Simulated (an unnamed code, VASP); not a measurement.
# YbAs: VASP beside the unnamed code, part 2 of 2

Aim: how closely do two programs agree when they are given the same cell, functional and k mesh? The cell is taken from a series of VASP runs on this material, whose earlier steps may have relaxed, scaled or displaced it; both programs get it as it stands.

VASP 6.6.1 and the unnamed code.

So far. Step 2 (VASP: single point, PBEsol): The run ends at a pressure of -4.22 GPa.

## (3) the unnamed code: single point, PBEsol

Level of this step: the unnamed code beside VASP: Kohn-Sham DFT, plane waves, PBEsol (unnamed code).

The unnamed code runs on its default PAW (the set named soft_2) files.

The same cell, functional, mesh and smearing now go to the unnamed code, which takes its cutoff from its data sets.

input.yaml reads:

```yaml
crystal:
  lattice:
    - [0.0, 2.849, 2.849]
    - [2.849, 0.0, 2.849]
    - [5.698, 5.698, 0.0]
  atoms:
    - { symbol: Yb, position: [0.0, 0.0, 0.0], spin: 1.0 }
    - { symbol: Yb, position: [0.0, 0.0, 0.5], spin: -1.0 }
    - { symbol: As, position: [0.5, 0.5, 0.25] }
    - { symbol: As, position: [0.5, 0.5, 0.75] }
hamiltonian:
  xc: pbesol
  pseudopotentials: { kind: paw }
magnetization:
  spin_polarized: true
kpoints:
  mp_grid: { grid: [14, 14, 14] }
scf:
  occupations: { method: methfessel_paxton, width: 0.15 }
  n_extra_bands: 8
output:
  forces: true
  stress: true
  eigenvalues: true
```

On the command line:

```
> dft run input.yaml --threads 2 --pin off --max-ram 4608MiB --backend cpu --events-out ev --progress --plain --runs-dir out
```

Some long numbers in the logs are rounded to 6 decimals here.

What it wrote:

```text
Warning: where an SCF of this run starts from atoms to list the orders of its open shells, Yb (site 0, from 0) starts with 0.44 μB on its 4f shell and 0.44 μB on its 5d shell, in the place of the 1.00 μB that the deck gives it: its open shells can hold no more by Hund's first rule. To start from spheres of the given moment, type scf.initial_density.shell_occupations: []
Warning: where an SCF of this run starts from atoms to list the orders of its open shells, Yb (site 1, from 0) starts with -0.44 μB on its 4f shell and -0.44 μB on its 5d shell, in the place of the -1.00 μB that the deck gives it: its open shells can hold no more by Hund's first rule. To start from spheres of the given moment, type scf.initial_density.shell_occupations: []
scf.n_extra_bands = 8 over 39 filled bands (N_el = 78.0): the run solves 47 bands
Engine: dft, aarch64-unknown-linux-gnu
Pseudopotentials: kind: paw
Pseudopotential: Yb, paw, valence charge 24, recommended cutoff 420 eV (normal), Yb.paw
Pseudopotential: As, paw, valence charge 15, recommended cutoff 420 eV (normal), As.paw
Functional definition: PBEsol
  exchange = pbesol_x
  correlation = pbesol_c
Crystal: 4 atoms, lattice volume = 92.499 Å³
Basis set: ecut = 420 eV, 1779 PW (Γ), exchange–correlation on 54×54×108 points (8 copies of the dense FFT grid, shifted against one another)
Bands: 47, of which v1, the nominal top of the filled ones, is band 39 counted from 1 (38 counted from 0)
Symmetry: 12 space group operations
Space group: R-3m (ITA 166), of the structure as read, at distance tolerance 4.5e-5 Å
Magnetic group: BNS 166.102 (UNI 1332), of the structure as read, at distance tolerance 4.5e-5 Å
k-points: 288 of 2744
Non-local potential: Yb, projectors of the file, l = 0: 3, l = 1: 2, l = 2: 2, l = 3: 3
Non-local potential: As, projectors of the file, l = 0: 2, l = 1: 2, l = 2: 3, l = 3: 1
PAW form: soft (Blöchl's): semilocal exchange-correlation on the pseudo side does not see the compensation charge
PAW frozen core: Yb, regenerated for the run's functional, and the local potential with it (the file was generated under x = pbe(κ = 0.804, μ = 0.219515), c = pbe(β = 0.066725))
PAW frozen core: As, regenerated for the run's functional, and the local potential with it (the file was generated under x = pbe(κ = 0.804, μ = 0.219515), c = pbe(β = 0.066725))
PAW one-centre angular grid: Yb, 590 points (default); XC on 64 Gauss nodes
PAW one-centre angular grid: As, 590 points (default); XC on 64 Gauss nodes
Initial density: superposition of atomic densities (chi_scale 0.1, normalization cell)
Starting moments: Σ|m| = 2 μB on 2 of 4 sites
Starting magnetic order: antiferromagnet; a translation exchanges its spin sublattices: spin-degenerate at every k-point
Initial wavefunctions: pseudopotential atomic-orbital guess
Functional: x = pbesol(κ = 0.804, μ = 0.123457), c = pbesol(β = 0.046)
iter 1 solved again at ethr=2.60e-3 eV; its pass at ethr=3.10e-3 eV (dr2=2.02e0 eV) is discarded
SCF iter   1: F=—  HF=-36983.989451 eV  |F-HF|=—  |Δ(HF+E_count)|=         —  Δρ=2.97e-2 (↑2.97e-2 ↓2.97e-2)  dr2=2.03e0  dr2_m=3.49e-1  M=0.000 μB ∫|m|=0.451 μB  β_m=0.30  ethr=2.60e-3  ⟨swp⟩=1.0  Hψ=62278  notcnv=0
Mixer restart at iter 1: flushing history
preconditioner: auto → Kerker (q_TF=auto, 2.652 Å⁻¹)  [metal: Δε(μ)=0.001 eV  Ē_g=10.733 eV  σ=0.150 eV  W_gap=0.00  n_scr=28 (ndim 8)  ℏωp=28.4 eV  f_vac=0.000  D(μ)=6.95/eV (n_scr^D=90)]
spin=Collinear: Kerker preconditioning applied to the charge; magnetization (m = ρ↑ − ρ↓) channel mixes plain (no charge-response kernel on spin).
SCF iter   2: F=—  HF=-36983.968142 eV  |F-HF|=—  |Δ(HF+E_count)|=   2.13e-2  Δρ=1.93e-2 (↑1.93e-2 ↓1.93e-2)  dr2=7.56e-1  dr2_m=1.97e-1  M=0.000 μB ∫|m|=0.400 μB  β_m=0.44  ethr=2.60e-3  ⟨swp⟩=3.1  Hψ=21869  notcnv=0  defer=3
SCF iter   3: F=—  HF=-36983.874568 eV  |F-HF|=—  |Δ(HF+E_count)|=   9.36e-2  Δρ=1.33e-2 (↑1.33e-2 ↓1.33e-2)  dr2=5.78e-1  dr2_m=4.68e-2  M=0.000 μB ∫|m|=0.340 μB  β_m=0.46  ethr=9.70e-4  ⟨swp⟩=2.6  Hψ=27624  notcnv=0  defer=466
SCF iter   4: F=—  HF=-36983.783027 eV  |F-HF|=—  |Δ(HF+E_count)|=   9.15e-2  Δρ=2.33e-3 (↑2.33e-3 ↓2.33e-3)  dr2=2.49e-2  dr2_m=2.88e-4  M=0.000 μB ∫|m|=0.233 μB  β_m=0.63  ethr=7.41e-4  ⟨swp⟩=2.9  Hψ=24056  notcnv=0  defer=573
SCF iter   5: F=—  HF=-36983.783639 eV  |F-HF|=—  |Δ(HF+E_count)|=   6.11e-4  Δρ=2.20e-3 (↑2.20e-3 ↓2.20e-3)  dr2=7.57e-3  dr2_m=7.90e-4  M=0.000 μB ∫|m|=0.184 μB  β_m=0.82  ethr=3.19e-5  ⟨swp⟩=2.3  Hψ=27497  notcnv=0  defer=543
SCF iter   6: F=—  HF=-36983.793128 eV  |F-HF|=—  |Δ(HF+E_count)|=   9.49e-3  Δρ=2.15e-3 (↑2.15e-3 ↓2.15e-3)  dr2=1.68e-3  dr2_m=3.55e-3  M=0.000 μB ∫|m|=0.120 μB  β_m=0.91  ethr=9.70e-6  ⟨swp⟩=2.0  Hψ=23722  notcnv=0  defer=543
SCF iter   7: F=—  HF=-36983.794859 eV  |F-HF|=—  |Δ(HF+E_count)|=   1.73e-3  Δρ=1.40e-3 (↑1.40e-3 ↓1.40e-3)  dr2=3.95e-4  dr2_m=1.59e-3  M=0.000 μB ∫|m|=0.069 μB  β_m=0.79  ethr=2.15e-6  ⟨swp⟩=2.0  Hψ=24818  notcnv=0  defer=543
SCF iter   8: F=—  HF=-36983.795115 eV  |F-HF|=—  |Δ(HF+E_count)|=   2.57e-4  Δρ=2.95e-4 (↑2.95e-4 ↓2.95e-4)  dr2=3.04e-4  dr2_m=1.49e-6  M=0.000 μB ∫|m|=0.003 μB  β_m=0.90  ethr=5.06e-7  ⟨swp⟩=3.0  Hψ=34114  notcnv=0  defer=543
[...]
iteration 10: the input's own smearing fills from here on; a Gaussian of 0.15 eV has filled iterations ahead of it
[...]
SCF iter  23: F=—  HF=-36983.748554 eV  |F-HF|=—  |Δ(HF+E_count)|=   5.63e-5  S|Δr|=    0.00e0  Δρ=6.99e-5 (↑6.99e-5 ↓6.99e-5)  dr2=1.18e-5  dr2_m=8.52e-9  M=0.000 μB ∫|m|=0.001 μB  β_m=0.50  ethr=1.01e-8  ⟨swp⟩=2.9  Hψ=27280  notcnv=0  defer=536
SCF iter  24: F=—  HF=-36983.748552 eV  |F-HF|=—  |Δ(HF+E_count)|=   2.22e-6  S|Δr|=    0.00e0  Δρ=1.02e-5 (↑1.02e-5 ↓1.02e-5)  dr2=1.15e-7  dr2_m=7.86e-9  M=0.000 μB ∫|m|=0.000 μB  β_m=0.75  ethr=1.01e-8  ⟨swp⟩=2.0  Hψ=16967  notcnv=0  defer=536
SCF iter  25: F=—  HF=-36983.748552 eV  |F-HF|=—  |Δ(HF+E_count)|=   1.22e-7  S|Δr|=    0.00e0  Δρ=1.67e-5 (↑1.67e-5 ↓1.67e-5)  dr2=9.22e-7  dr2_m=5.40e-9  M=0.000 μB ∫|m|=0.000 μB  β_m=0.75  ethr=1.28e-10  ⟨swp⟩=12.1  Hψ=74731  notcnv=0
iter 26 did not close the SCF: its close was put off for a magnetic moment that had not settled (scf_convergence_deferred on its scf_iter line)
SCF iter  26: F=-36983.748552 eV  HF=-36983.748552 eV  |F-HF|=8.01e-8  |Δ(HF+E_count)|=   2.00e-7  S|Δr|=    0.00e0  Δρ=5.25e-6 (↑5.25e-6 ↓5.25e-6)  dr2=7.46e-8  dr2_m=2.44e-9  M=0.000 μB ∫|m|=0.000 μB  β_m=0.87  ethr=1.28e-10  ⟨swp⟩=3.9  Hψ=58620  notcnv=0
iter 27 did not close the SCF: its close was put off for a magnetic moment that had not settled (scf_convergence_deferred on its scf_iter line)
SCF iter  27: F=-36983.748552 eV  HF=-36983.748552 eV  |F-HF|=1.35e-7  |Δ(HF+E_count)|=   1.46e-8  S|Δr|=    0.00e0  Δρ=5.38e-6 (↑5.38e-6 ↓5.38e-6)  dr2=9.59e-8  dr2_m=1.33e-9  M=0.000 μB ∫|m|=0.000 μB  β_m=0.86  ethr=9.57e-11  ⟨swp⟩=3.0  Hψ=49193  notcnv=0
iter 28 did not close the SCF: its close was put off for a magnetic moment that had not settled (scf_convergence_deferred on its scf_iter line)
SCF iter  28: F=-36983.748552 eV  HF=-36983.748552 eV  |F-HF|=3.31e-9  |Δ(HF+E_count)|=   1.11e-8  S|Δr|=    0.00e0  Δρ=7.23e-7 (↑7.23e-7 ↓7.23e-7)  dr2=1.46e-9  dr2_m=1.84e-10  M=0.000 μB ∫|m|=0.000 μB  β_m=0.79  ethr=9.57e-11  ⟨swp⟩=3.1  Hψ=49825  notcnv=0
SCF iter  29: F=-36983.748552 eV  HF=-36983.748552 eV  |F-HF|=6.91e-10  |Δ(HF+E_count)|=  3.42e-10  S|Δr|=    0.00e0  Δρ=3.96e-7 (↑3.96e-7 ↓3.96e-7)  dr2=5.68e-10  dr2_m=7.14e-12  M=0.000 μB ∫|m|=0.000 μB  ethr=1.88e-12  ⟨swp⟩=2.3  Hψ=46306  notcnv=0
SCF 1 converged in 29 iterations: F = -36983.748552 eV  dr2 = 5.68e-10
  greatest PAW one-centre occupation: 1.008 electrons in one spin orbital (limit 2), on the Yb atom at site 1 (counted from 0), in its partial waves of l = 3
WARN: the starting moments were not kept: the SCF closed with an absolute magnetisation of 9.5e-6 μB, where they sum to 2 μB in size (2 sites). That is at most 0.1 of that sum. Measured as dr2_m measures the in/out step, that magnetisation stands 8.7e-11 eV from none, at or under the dr2_threshold of 1.0e-7 eV: it is no larger than a step whose dr2_m would equal this threshold. The system may hold no moment; this SCF [...]
this state was not tested for a lower state beside it, because cold or Methfessel-Paxton smearing, or corrected tetrahedra, fill the levels in a way that the test cannot read (fill_not_monotonic; see scf.lower_state_search)
SCF converged after 29 iterations
Magnetization: 0.0000 μB (39.0000 up, 39.0000 down)
Absolute magnetization: 0.0000 μB (∫|ρ↑−ρ↓|, with the PAW one-centre terms)
Spin contamination: 0.0000 ħ² per cell (⟨S²⟩ above its minimum at these occupations)
Per-site moments (μB) at R_I (Å): [(4.1296788682989396e-6, 1.1752125), (-4.129678868298939e-6, 1.1752125), (-9.527434711385558e-16, 1.1752125), (9.52743524798237e-16, 1.1752125)]
Free energy (F): -36983.748552 eV
Harris-Foulkes:  -36983.748552 eV  (|F-HF|=6.91e-10)
Internal energy: -36983.834303 eV  (E = F + TS)
E sigma→0 (E₀):  -36983.769990 eV
Entropy (-TS):   0.085751 eV (21.438 meV/atom)
Fermi energy:    12.213662 eV
--- Per-component energies (eV) ---
  E_band       = -277.922103
  E_kinetic    = 936.803041
  E_local      = -14633.266898  (includes V_loc(G=0)·N_el)
  E_nonlocal   = -266.597678
  E_hartree    = 6768.155979
  E_xc         = -491.832007
  E_vxc        = -577.625879  (∫ρ·V_xc dr)
  E_paw        = -18037.615923  (= ΣΔE_a)
  E_vpaw       = 726.454632  (= ΣTr[D̂ρ^β])
  E_aug_tail   = 0.000020  (compensation charges beyond the density's cutoff)
  E_ewald      = -11263.672083
  E_core_change = 4.191245  (= ΣΔE_core)
  E_smearing   = 0.085751  (= −TS)
  E_closure    = 0.000000  (closes the sum)
  Σ components = -36983.748552   (vs F -36983.748552, Δ=0.00e0)
--- Forces (eV/Å), atoms counted from 1 ---
  atom   1  Yb    -0.00000000     0.00000000     0.00000000
  atom   2  Yb     0.00000000     0.00000000    -0.00000000
  atom   3  As     0.00000000     0.00000000    -0.00000000
  atom   4  As    -0.00000000    -0.00000000     0.00000000
  max |Σ_I F_I| component: 1.01e-28 eV/Å
--- Stress (GPa, compression-positive) ---
       -0.204515       0.002657      -0.002657
        0.002657      -0.204515      -0.002657
       -0.002657      -0.002657      -0.204515
  P = ⅓ Tr σ = -0.2045 GPa (-2.045 kbar)
--- Band table (eV; the first three rows and the last of 576) ---
  k-point 0 ↑: bands = [... 35 lower, 11.9757, 12.0200, 13.7983, 13.7983, 13.7984, 15.0538, 15.0538, 15.0538, ... 4 higher]
  k-point 1 ↑: bands = [... 35 lower, 11.9756, 12.0196, 13.6231, 13.7142, 13.7142, 15.0961, 15.0961, 15.1250, ... 4 higher]
  k-point 2 ↑: bands = [... 35 lower, 11.9755, 12.0184, 13.2402, 13.5068, 13.5068, 15.1983, 15.1983, 15.2312, ... 4 higher]
  k-point 287 ↓: bands = [... 35 lower, 11.9310, 12.0321, 12.0321, 12.0667, 12.0667, 16.1593, 16.1593, 16.9288, ... 4 higher]
```

Run time: 2.5 min. Hardware: 2 threads of Arm Neoverse V2, shared host; peak memory 1.5 GiB.

Reading the cycles: dr2 is the Hartree energy of the density residual (eV), the measure of convergence; HF is the Harris–Foulkes estimate of the energy, which meets the free energy F at convergence.

The run ends at a pressure of -0.20 GPa.

## (4) Differences

Known differences besides the potentials themselves: the data sets hold 78 valence electrons in the unnamed code (default PAW (the set named soft_2) files) and 58 in VASP; the unnamed code makes its cores anew for this functional, VASP keeps those of its PBE data sets; VASP leaves aspherical gradient terms in its spheres out (LASPH is not set), the unnamed code keeps them. Total energies have different zeros and are not compared.

The two programs side by side:

| quantity | unnamed code | VASP | difference |
| --- | --- | --- | --- |
| pressure (GPa) | -0.20 | -4.22 | +4.02 |

VASP's last cycles still show a density residual of 8e-02, so its state may not be settled.

## (5) Further runs

Further runs change the set-up of one program: the unnamed code's method, potentials or start, or VASP's data sets, cutoff or form of LDA. The table gives the unnamed code less VASP for each quantity, since a change that brings one quantity closer may part another.

| run | pressure (GPa) |
| --- | --- |
| as above | 4.0 |
| cores kept as stored | 4.0 |

The further unnamed-code run took 2.6 min on 2 threads of Arm Neoverse V2, shared host.

## (6) Summary of results

```
difference in pressure (single point, PBEsol) : 4.0 GPa
```

**Reading.** The difference in pressure is 4.0 GPa (single point, PBEsol), beyond the 1 GPa picked in this series as the mark of a large difference. For single point, PBEsol, no further run moves any of the tabulated differences by more than a quarter of its size. 3 further runs of this series are not shown here. How closely two codes agree says nothing of how well the functional describes the real material.

## Correction: the electronic cycle stopped too early and LASPH was left off

The run discussed here is shown in an earlier part, not in this one.

The electronic cycle of VASP's single point of YbAs at PBEsol with MAGMOM = 1 -1 0 0 and no LDAUU ended like this:

```text
DAV:  27    -0.227489806617E+02   -0.44324E-04   -0.58393E-04 83728   0.845E-01    0.805E-01
DAV:  28    -0.227489829612E+02   -0.22995E-05   -0.10214E-04 71280   0.114E-01    0.762E-01
DAV:  29    -0.227489827055E+02    0.25570E-06   -0.17435E-06 36736   0.793E-02
```

It met EDIFF = 1e-06 eV while the density's residual, rms(c) in the last column, was still 0.076. EDIFF only tests the change in energy from one step to the next, and that can pause while the density is still moving.

The input of the same run doesn't set LASPH, which is off by default. Inside the PAW spheres, exchange and correlation then miss part of what the density's non-spherical shape contributes. That usually matters most for d and f shells, such as those of Yb, and VASP doesn't warn of it.

The rerun has a tighter EDIFF and turns LASPH on. Its thresholds are tighter too, and the first input is also run with tightened thresholds, to tell their effect from the setting's. Changes to INCAR:

```diff
-EDIFF = 1E-06
+EDIFF = 1E-09
-NELM = 150
+NELM = 300
-KPAR = 4
+KPAR = 16
+LASPH = .TRUE.
```

KPAR shares the k points among the ranks. Before and after:

| run | EDIFF (eV) | last rms(c) | LASPH | pressure (GPa) |
| --- | --- | --- | --- | --- |
| first run | 1e-06 | 7.6e-02 | off | -4.22 |
| tighter thresholds | 1e-08 | 3.1e-04 | off | -0.54 |
| test | 1e-08 | 4.1e-04 | on | -0.54 |
| rerun | 1e-09 | 1.6e-04 | on | -0.55 |

The last two rows agree within 0.01 GPa, so these results are converged in these settings to about that. The first run was on 4 MPI ranks of Intel Xeon Platinum 8488C (Sapphire Rapids), shared host. The new runs used another build of VASP 6.6.1, on 16 MPI ranks of AMD EPYC (Zen 4) in a virtual machine, shared host.

The pressure goes from -4.22 to -0.55 GPa. The second row already has most of that change, so it comes mainly from how the first run was converged. The new values replace the first ones. The other numbers above are still those of the first settings.

Beside the unnamed code, whose run is unchanged (differences are the unnamed code less VASP):

| quantity | unnamed code | VASP, first | VASP, rerun | difference, first | difference, rerun |
| --- | --- | --- | --- | --- | --- |
| pressure (GPa), the unnamed code on PAW | -0.20 | -4.22 | -0.55 | +4.02 | +0.34 |

The rerun lies closer to the unnamed code, so VASP's set-up was at least part of the first difference there.

[Lines on the potential files, build, host, timing and source positions are cut from VASP's logs without a mark.]

[Logs are printed without paths, hosts, clocks, repeated set-up lines and the standing remarks that a program may print on its own settings, such as how far it seeks lower states.]

[Hosts, paths, dates, database ids (printed as entryN), source tags and the programs' standing remarks are cut or masked in the printed files.]
